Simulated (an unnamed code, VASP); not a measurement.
# CdS (Hawleyite) in two plane-wave programs, part 2 of 2

Aim: how closely do two programs agree when they are given the same cell, functional and k mesh?

VASP 6.6.1 and the unnamed code.

So far: Set-up; VASP: G0W0 gap, PBE.

## 3. The unnamed code: G0W0 gap, PBE

Level of this step: the unnamed code beside VASP: G0W0 on Kohn-Sham DFT, plane waves, PBE, G0W0 (unnamed code).

The unnamed code runs on its default PAW (the set named soft_2) files.

The same cell, functional and mesh now go to the unnamed code, which takes its cutoff from its data sets.

input.yaml reads:

```yaml
crystal:
  lattice:
    - [0.0, 2.9582, 2.9582]
    - [2.9582, 0.0, 2.9582]
    - [2.9582, 2.9582, 0.0]
  atoms:
    - { symbol: Cd, position: [0.0, 0.0, 0.0] }
    - { symbol: S, position: [0.25, 0.25, 0.25] }
hamiltonian:
  xc: pbe
  pseudopotentials: { kind: paw }
kpoints:
  mp_grid: { grid: [6, 6, 6] }
scf:
  occupations: { method: fixed }
gw:
  n_empty_bands: 111
  ecut_chi: 100.0
  qp_bands: [v2, c2]
  qp_kpoints: band_edges
  screening: { model: contour_deformation }
```

Run with:

```sh
$ dft run input.yaml --threads 4 --pin off --max-ram 9216MiB --backend cpu --events-out ev --progress --plain --runs-dir out
```

Numbers of over 12 decimals in the logs are rounded to 6 here.

What it wrote:

```text
Engine: dft, aarch64-unknown-linux-gnu
Pseudopotentials: kind: paw
Pseudopotential: Cd, paw, valence charge 20, recommended cutoff 420 eV (normal), Cd.paw
Pseudopotential: S, paw, valence charge 6, recommended cutoff 420 eV (normal), S.paw
Functional definition: PBE
  parameter kappa = 0.804
  parameter beta = 0.066725
  exchange = pbe_x(kappa = kappa, mu = beta*pi^2/3)
  correlation = pbe_c(beta = beta)
Crystal: 2 atoms, lattice volume = 51.774 Å³
Basis set: ecut = 420 eV, 965 PW (Γ)
Bands: 17, of which v1, the nominal top of the filled ones, is band 13 counted from 1 (12 counted from 0)
Symmetry: 24 space group operations
Space group: F-43m (ITA 216), of the structure as read, at distance tolerance 3.7e-5 Å
k-points: 16 of 216 (time reversal used)
Non-local potential: Cd, projectors of the file, l = 0: 3, l = 1: 2, l = 2: 2, l = 3: 1
Non-local potential: S, projectors of the file, l = 0: 2, l = 1: 2, l = 2: 2
PAW form: soft (Blöchl's): semilocal exchange-correlation on the pseudo side does not see the compensation charge
PAW one-centre angular grid: Cd, 590 points (default); XC on 64 Gauss nodes
PAW one-centre angular grid: S, 110 points (default); XC on 64 Gauss nodes
Initial density: superposition of atomic densities (neutral atoms: chi_scale 0, normalization atom), corrected by the library's trained network
Initial wavefunctions: pseudopotential atomic-orbital guess
Functional: x = pbe(κ = 0.804, μ = 0.219515), c = pbe(β = 0.066725)
SCF iter   1: F=—  HF=-9157.825482 eV  |F-HF|=—  |Δ(HF+E_count)|=         —  Δρ=5.50e-4  dr2=2.25e-4  ethr=1.77e-3  ⟨swp⟩=4.8  Hψ=1169  notcnv=0  defer=29
preconditioner: auto → none  [insulator: Δε(μ)=1.046 eV  Ē_g=12.195 eV  n_scr=14 (ndim 8)  ℏωp=21.9 eV  f_vac=0.139  ε∞_Penn≈4.2]
SCF iter   2: F=—  HF=-9157.826117 eV  |F-HF|=—  |Δ(HF+E_count)|=   6.35e-4  Δρ=3.11e-4  dr2=2.86e-5  ethr=8.67e-7  ⟨swp⟩=2.8  Hψ=668  notcnv=0  defer=29
SCF iter   3: F=—  HF=-9157.826132 eV  |F-HF|=—  |Δ(HF+E_count)|=   1.48e-5  Δρ=1.11e-4  dr2=2.74e-6  ethr=1.10e-7  ⟨swp⟩=2.0  Hψ=400  notcnv=0  defer=29
SCF iter   4: F=—  HF=-9157.826150 eV  |F-HF|=—  |Δ(HF+E_count)|=   1.83e-5  Δρ=3.29e-5  dr2=2.42e-7  ethr=1.05e-8  ⟨swp⟩=2.0  Hψ=416  notcnv=0  defer=29
iter 5 did not close the SCF: its close was put off for the readings that it lacked (scf_convergence_deferred on its scf_iter line)
SCF iter   5: F=-9157.826152 eV  HF=-9157.826152 eV  |F-HF|=5.32e-8  |Δ(HF+E_count)|=   2.03e-6  Δρ=6.06e-6  dr2=2.32e-8  ethr=9.32e-10  ⟨swp⟩=2.0  Hψ=416  notcnv=0  defer=30
SCF iter   6: F=-9157.826152 eV  HF=-9157.826152 eV  |F-HF|=2.24e-9  |Δ(HF+E_count)|=   6.50e-8  Δρ=2.53e-6  dr2=2.55e-9  ethr=8.93e-11  ⟨swp⟩=3.9  Hψ=1121  notcnv=0
SCF 1 converged in 6 iterations: F = -9157.826152 eV  dr2 = 2.55e-9
  greatest PAW one-centre occupation: 1.000 electrons in one spin orbital (limit 2), on the Cd atom at site 0 (counted from 0), in its partial waves of l = 0
NSCF: frozen V_eff on 16 k-points
G₀W₀ screening: q 1/16
G₀W₀ screening: q 2/16 (q-point 6)
G₀W₀ screening: q 3/16 (q-point 7)
G₀W₀ screening: q 4/16 (q-point 8)
G₀W₀ screening: q 5/16 (q-point 11)
G₀W₀ screening: q 6/16 (q-point 14)
G₀W₀ screening: q 7/16 (q-point 15)
G₀W₀ screening: q 8/16 (q-point 9)
G₀W₀ screening: q 9/16 (q-point 12)
G₀W₀ screening: q 10/16 (q-point 16)
G₀W₀ screening: q 11/16 (q-point 2)
G₀W₀ screening: q 12/16 (q-point 3)
G₀W₀ screening: q 13/16 (q-point 5)
G₀W₀ screening: q 14/16 (q-point 10)
G₀W₀ screening: q 15/16 (q-point 4)
G₀W₀ screening: q 16/16 (q-point 13)
G₀W₀ self-energy: k 1/8
G₀W₀ self-energy: k 2/8
G₀W₀ self-energy: k 3/8
G₀W₀ self-energy: k 4/8
G₀W₀ self-energy: k 5/8
G₀W₀ self-energy: k 6/8
G₀W₀ self-energy: k 7/8
G₀W₀ self-energy: k 8/8
NSCF: frozen V_eff on 1 k-points
NSCF: frozen V_eff on 1 k-points
SCF converged after 6 iterations
Free energy (F): -9157.826152 eV
Harris-Foulkes:  -9157.826152 eV  (|F-HF|=2.24e-9)
Internal energy: -9157.826152 eV  (E = F + TS)
E sigma→0 (E₀):  -9157.826152 eV
Fermi energy:    6.325038 eV
--- Per-component energies (eV) ---
  E_band       = -519.154685
  E_kinetic    = 610.977364
  E_local      = -4075.294512  (includes V_loc(G=0)·N_el)
  E_nonlocal   = 62.192198
  E_hartree    = 1868.505542
  E_xc         = -273.461560
  E_vxc        = -308.518189  (∫ρ·V_xc dr)
  E_paw        = -4683.894426  (= ΣΔE_a)
  E_vpaw       = -545.521722  (= ΣTr[D̂ρ^β])
  E_aug_tail   = 0.000016  (compensation charges beyond the density's cutoff)
  E_ewald      = -2666.850774
  E_smearing   = -0.000000  (= −TS)
  E_closure    = 0.000000  (closes the sum)
  Σ components = -9157.826152   (vs F -9157.826152, Δ=0.00e0)
--- Band table (eV; the first three rows and the last of 16) ---
  k-point 0: bands = [... 9 lower, -0.8311, 6.3250, 6.3250, 6.3250, 7.3768, 12.8551, 12.8551, 12.8551]
  k-point 1: bands = [... 9 lower, -0.8316, 4.8656, 6.1368, 6.1368, 8.5335, 12.4944, 13.1538, 13.1538]
  k-point 2: bands = [... 9 lower, -0.8163, 3.0836, 5.7933, 5.7933, 9.2207, 12.9476, 13.3787, 13.3787]
  k-point 15: bands = [... 9 lower, -0.3044, 2.6088, 4.3271, 4.3622, 11.0740, 11.2881, 14.3857, 14.6408]
--- G₀W₀: contour deformation, 7 samples at zero and on the imaginary axis and 3 off it, 216 q-points, 111 empty bands' worth ---
  eigenvalues of the whole cell's RPA ε∞ on this k-mesh (on a slab, of 1 + 4πα/V) = 7.2918, 7.2918, 7.2918; static W/v taken at q = 0 is 0.137141
  bands read: the sum over 124 bands ends inside a degenerate multiplet in 2 slots, whose members it reads at an even weight; the widest, k=0: bands 123 to 125 (counted from 1) at 2/3 each
  gw.qp_kpoints: band_edges: 8 of 16 stored k-points solved, in 1 pass; an edge of the gap read off the rows below is read off those points alone
    valence top: of the k-points left out ik 7 came nearest to being solved in a further pass, in band 13 (counted from 1, as in the quasiparticle table): it holds the edge there only if its correction is more favourable than any solved in that band by at least 0.705 eV; those differ by 0.155 eV
    conduction bottom: of the k-points left out ik 5 came nearest to being solved in a further pass, in band 14 (counted from 1, as in the quasiparticle table): it holds the edge there only if its correction is more favourable than any solved in that band by at least 2.387 eV; those differ by 0.288 eV
    ik  band        ε_KS         Σx   Σc(E_QP)       V_xc       Z   E_QP_lin       E_QP  E_QP is
     0    12      6.3250   -20.5540     2.2671   -17.7750  0.7381     5.8010     5.8132  root
     0    13      6.3250   -20.5540     2.2671   -17.7750  0.7381     5.8010     5.8132  root
     0    14      7.3768    -8.6508    -3.4323   -12.2844  0.7817     7.5794     7.5781  root
     0    15     12.8551    -6.3315    -4.3891   -11.1384  0.7606    13.2808    13.2729  root
     1    12      6.1368   -20.2725     2.3214   -17.4164  0.7367     5.5883     5.6021  root
     1    13      6.1368   -20.2725     2.3214   -17.4164  0.7367     5.5883     5.6021  root
     1    14      8.5335    -9.4797    -3.4276   -13.1758  0.7699     8.8045     8.8020  root
     1    15     12.4944    -6.5396    -4.3167   -11.2220  0.7598    12.8661    12.8600  root
     2    12      5.7933   -19.7678     2.4232   -16.7725  0.7336     5.2043     5.2212  root
     2    13      5.7933   -19.7678     2.4232   -16.7725  0.7336     5.2043     5.2212  root
     2    14      9.2207    -8.2763    -3.8752   -12.5028  0.7733     9.5768     9.5720  root
     2    15     12.9476    -6.9403    -4.5215   -11.7693  0.7398    13.2596    13.2550  root
     3    12      5.6335   -19.5181     2.4668   -16.4640  0.7320     5.0278     5.0461  root
     3    13      5.6335   -19.5181     2.4668   -16.4640  0.7320     5.0278     5.0461  root
     3    14      9.2707    -8.0773    -3.8978   -12.3329  0.7764     9.6335     9.6285  root
     3    15     13.3130    -6.4360    -4.4037   -11.2241  0.7542    13.7047    13.6974  root
     4    12      5.8288   -19.8080     2.3936   -16.8469  0.7343     5.2447     5.2612  root
     4    13      5.8288   -19.8080     2.3936   -16.8469  0.7343     5.2447     5.2612  root
     4    14      8.9826    -9.8736    -3.4599   -13.6301  0.7642     9.2825     9.2792  root
     4    15     11.8302    -6.2693    -4.1922   -10.8138  0.7694    12.1880    12.1824  root
     8    12      5.2887   -18.9825     2.4992   -15.8663  0.7295     4.6498     4.6718  root
     8    13      6.0203   -20.1206     2.3634   -17.2086  0.7356     5.4569     5.4718  root
     8    14      9.5263    -9.2275    -3.8617   -13.4711  0.7619     9.9143     9.9082  root
     8    15     12.3121    -6.9462    -4.2194   -11.5066  0.7592    12.6581    12.6530  root
     9    12      4.9770   -18.6172     2.6379   -15.3368  0.7242     4.3095     4.3346  root
     9    13      4.9770   -18.6172     2.6379   -15.3368  0.7242     4.3095     4.3346  root
     9    14     10.1769    -7.0910    -3.8013   -11.1013  0.7718    10.3875    10.3859  root
     9    15     10.7337    -8.1023    -4.0979   -12.6449  0.7678    11.1875    11.1785  root
    12    12      4.5920   -18.0112     2.7398   -14.6042  0.7186     3.8960     3.9248  root
    12    13      4.5920   -18.0112     2.7398   -14.6042  0.7186     3.8960     3.9248  root
    12    14      9.9498    -6.2047    -3.5781    -9.8765  0.7860    10.0438    10.0435  root
    12    15     10.6182    -8.7462    -4.0833   -13.3004  0.7656    11.0994    11.0891  root
```

It took 33 s on 4 threads of Arm Neoverse V2, shared host; peak memory 0.59 GiB.

## 4. Side by side

Known differences besides the potentials themselves: the two programs' PAW sets differ in cores and partial waves; the data sets hold 26 valence electrons in the unnamed code (default PAW (the set named soft_2) files) and 18 in VASP; the cutoff is 420 eV in the unnamed code and 300 eV in VASP; VASP leaves aspherical gradient terms in its spheres out (LASPH is not set), the unnamed code keeps them; the unnamed code integrates over frequency by contour deformation, VASP on a grid of NOMEGA points. Total energies have different zeros and are not compared.

Compared:

| quantity | unnamed code | VASP | difference |
| --- | --- | --- | --- |
| G0W0 gap on the mesh (eV) | 1.78 | 1.83 | -0.06 |
| PBE gap under it (eV) | 1.05 | 1.04 | +0.01 |

## 5. Outcome

* difference in G0W0 gap on the mesh (G0W0 gap, PBE): -0.056 eV

In words: The difference in G0W0 gap on the mesh is -0.056 eV (G0W0 gap, PBE), within the 0.15 eV picked in this series as the mark of a large difference. How closely two codes agree says nothing of how well the functional describes the real material.

[Lines on the potential files, build, host, timing and source positions are cut from VASP's logs without a mark.]

[Logs are printed without paths, hosts, clocks, repeated set-up lines and the standing remarks that a program may print on its own settings, such as how far it seeks lower states.]

[Hosts, paths, dates, database ids (printed as entryN), source tags and the programs' standing remarks are cut or masked in the printed files.]
